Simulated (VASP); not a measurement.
Input of a VASP 6.6.1 run:

The input POSCAR:

```
CdS
1.0
    0.0000000000      2.7267765504      2.7267765504
    2.7267765504      0.0000000000      2.7267765504
    2.7267765504      2.7267765504      0.0000000000
Cd S
1 1
Direct
    0.0000000000      0.0000000000      0.0000000000
    0.5000000000      0.5000000000      0.5000000000
```

INCAR.step1

```
SYSTEM = CdS
ALGO = Normal
EDIFF = 1E-8
ENCUT = 500
GGA = PE
ISMEAR = 0
LASPH = .TRUE.
LCHARG = .FALSE.
LREAL = .FALSE.
LWAVE = .TRUE.
NELM = 80
PREC = Accurate
SIGMA = 0.01
```

INCAR.step2

```
SYSTEM = CdS
ALGO = Exact
EDIFF = 1E-8
ENCUT = 500
GGA = PE
ISMEAR = 0
ISTART = 1
LASPH = .TRUE.
LCHARG = .FALSE.
LOPTICS = .TRUE.
LREAL = .FALSE.
LWAVE = .TRUE.
NBANDS = 231
NELM = 1
PREC = Accurate
SIGMA = 0.01
```

The input INCAR.step3:

```
SYSTEM = CdS
ALGO = EVGW0
EDIFF = 1E-8
ENCUT = 500
ENCUTGW = 180.0
GGA = PE
ISMEAR = 0
ISTART = 1
LASPH = .TRUE.
LCHARG = .FALSE.
LREAL = .FALSE.
LWAVE = .FALSE.
NBANDS = 231
NBANDSGW = 17
NELMGW = 1
NOMEGA = 96
OMEGAMAX = 20
PREC = Accurate
PRECFOCK = Fast
SIGMA = 0.01
```

KPOINTS

```
k-points
0
G
  6 6 6
  0 0 0
```

Potentials or basis: VASP PAW PBE potentials, release 64 (Cd_GW, S_GW).

Command:

```console
$ cat potpaw_PBE.64/Cd_GW/POTCAR potpaw_PBE.64/S_GW/POTCAR > POTCAR
$ cp INCAR.step1 INCAR
$ mpirun -np 1 vasp_std > vasp.out
$ cp INCAR.step2 INCAR
$ mpirun -np 1 vasp_std > vasp.out
$ cp INCAR.step3 INCAR
$ mpirun -np 1 vasp_std > vasp.out
```

Q: What does it give for the quasiparticle gap?

A: 0.94 eV.

Q: What does it give for the least direct quasiparticle gap?

A: 2.38 eV.

Q: What does it give for the least direct gap of the starting levels on the mesh?

A: 1.74 eV.

Q: Estimate the band gap of the starting levels on the mesh.

A: 0.25 eV.

Caveat: screening cutoff and mesh are small and nothing is extrapolated, so the quasiparticle values aren't converged; the structure was generated, so it needn't be the stable form of CdS.

The VASP run behind this (2 atoms in its input) took 63 min of wall time on one MPI rank of Intel Xeon 8259CL. The host was shared with other jobs, which can slow a run.

Checking the settings:

There is a warning in the output of the VASP run above:

```
Automatic setting of frequency mesh for GW failed. Frequency mesh
properly not suitable for determining QP energies. Consider
increasing number of kpoints.
```

The frequency grid, with NOMEGA = 96 and OMEGAMAX = 20, is too coarse for a Kohn–Sham gap of 0.25 eV. The warning speaks of k-points, but it appears when OMEGAMAX/NOMEGA is more than about half the Kohn–Sham gap, and a denser frequency grid ends it on the same k mesh.

The run was repeated with this line in the INCAR, all else as before:

```
NOMEGA = 192
```

The warning no longer appears. A third run, with NOMEGA = 288, tests whether that is enough.

|  | first run | second run | third run |
| --- | --- | --- | --- |
| quasiparticle gap (eV) | 0.94 | 0.94 | 0.95 |
| least direct quasiparticle gap (eV) | 2.38 | 2.38 | 2.38 |

Here the coarse grid did little harm: the three values of the gap lie within 0.01 eV, and the direct gap doesn't move. That could only be known by checking. The k mesh, the bands and the response cutoff are unchanged, so this says nothing about their convergence.

All runs used VASP 6.6.1, the later ones in a build with local bug fixes that don't change this comparison. The second took 48 min on one core of an Intel Xeon Platinum 8375C, on a shared host.
